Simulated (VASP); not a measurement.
Write the native input for VASP 6.6.1 that does the following.

```
Task                   : single point
Functional             : PBEsol
Dispersion             : D3(BJ)
Potentials or basis    : VASP PAW PBE potentials, release 64 (Gd, Al)
Cutoff                 : 520 eV
k mesh                 : 5 × 5 × 5
Occupations            : fermi-dirac, width 0.1 eV
Spin                   : collinear spin, ferromagnetic start
Starting moments       : [4.9, 4.9, 4.9, 0.0] μB
Dipole correction      : no
Further INCAR settings : ALGO = Normal; EDIFF = 1e-06; NBANDS = 40
```

The structure of Gd3Al lies in POSCAR:

```
Gd3Al
1.0
    4.6159815221      0.0000000000      0.0000000000
    0.0000000000      4.6159815221      0.0000000000
    0.0000000000      0.0000000000      4.6159815221
Gd Al
3 1
Direct
    0.0000000000      0.5000000000      0.5000000000
    0.5000000000      0.0000000000      0.5000000000
    0.5000000000      0.5000000000      0.0000000000
    0.0000000000      0.0000000000      0.0000000000
```

The input as run:

INCAR

```
  PREC = Accurate
  ENCUT = 520
  EDIFF = 1E-6
  ISMEAR = -1
  SIGMA = 0.1
  LREAL = F
  LASPH = T
  NELM = 150
  ALGO = Normal
  ISIF = 2
  LWAVE = F
  LCHARG = F
  ISPIN = 2
  MAGMOM = 4.9 4.9 4.9 0
  LORBIT = 11
  LMAXMIX = 6
  GGA = PS
  IVDW = 12
  NBANDS = 40
```

KPOINTS

```
Automatic mesh
0
Gamma
  5 5 5
```

Potentials or basis: VASP PAW PBE potentials, release 64 (Gd, Al).

Run with:

```sh
$ cat potpaw_PBE.64/Gd/POTCAR potpaw_PBE.64/Al/POTCAR > POTCAR
$ mpirun -np 1 vasp_std > vasp.out
```

Results of the run:

```yaml
Pressure: 0.1 GPa
Net_moment: 22.43 μB per cell
Site_moments: Gd +6.99; Al -0.04 μB
Valence_electrons_inside_the_program's_atomic_spheres: Gd 15.29; Al 0.80
Dispersion_energy_per_atom: -0.537 eV
```

Caveat: the highest band isn't always empty, so the run may have too few bands; the PAW data sets were made with another functional, which shifts forces and pressure a little.

It took 13 min on 1 thread of Intel Xeon 8259CL, with other jobs on the host, peak memory 0.3 GiB.

Refining the calculation:

The output of the VASP run above holds a warning:

```
Your highest band is occupied at some k-points! Unless you are
performing a calculation for an insulator or semiconductor, without
unoccupied bands, you have included TOO FEW BANDS!! Please increase
the parameter NBANDS in file INCAR to ensure that the highest band
is unoccupied at all k-points. It is always recommended to include
a few unoccupied bands to accelerate the convergence of
molecular-dynamics runs (even for insulators or semiconductors),
since the presence of unoccupied bands improves wavefunction
prediction and helps to suppress 'band-crossings'.
```

With 40 bands the highest one wasn't always empty. A run without an empty band can't tell whether further states should be occupied, and if they should, its results are off.

The run was repeated with this line in the INCAR, and nothing else changed:

```
NBANDS = 56
```

The warning no longer appears.

|  | first run | second run |
| --- | --- | --- |
| size of the cell's net moment (μB) | 22.43 | 22.45 |

Here the values hardly move, which could only be known by checking.

Both runs used VASP 6.6.1, the later one in a build with local bug fixes. The second took 5.7 min on one core of an Intel Xeon 6975P-C, on a shared host.
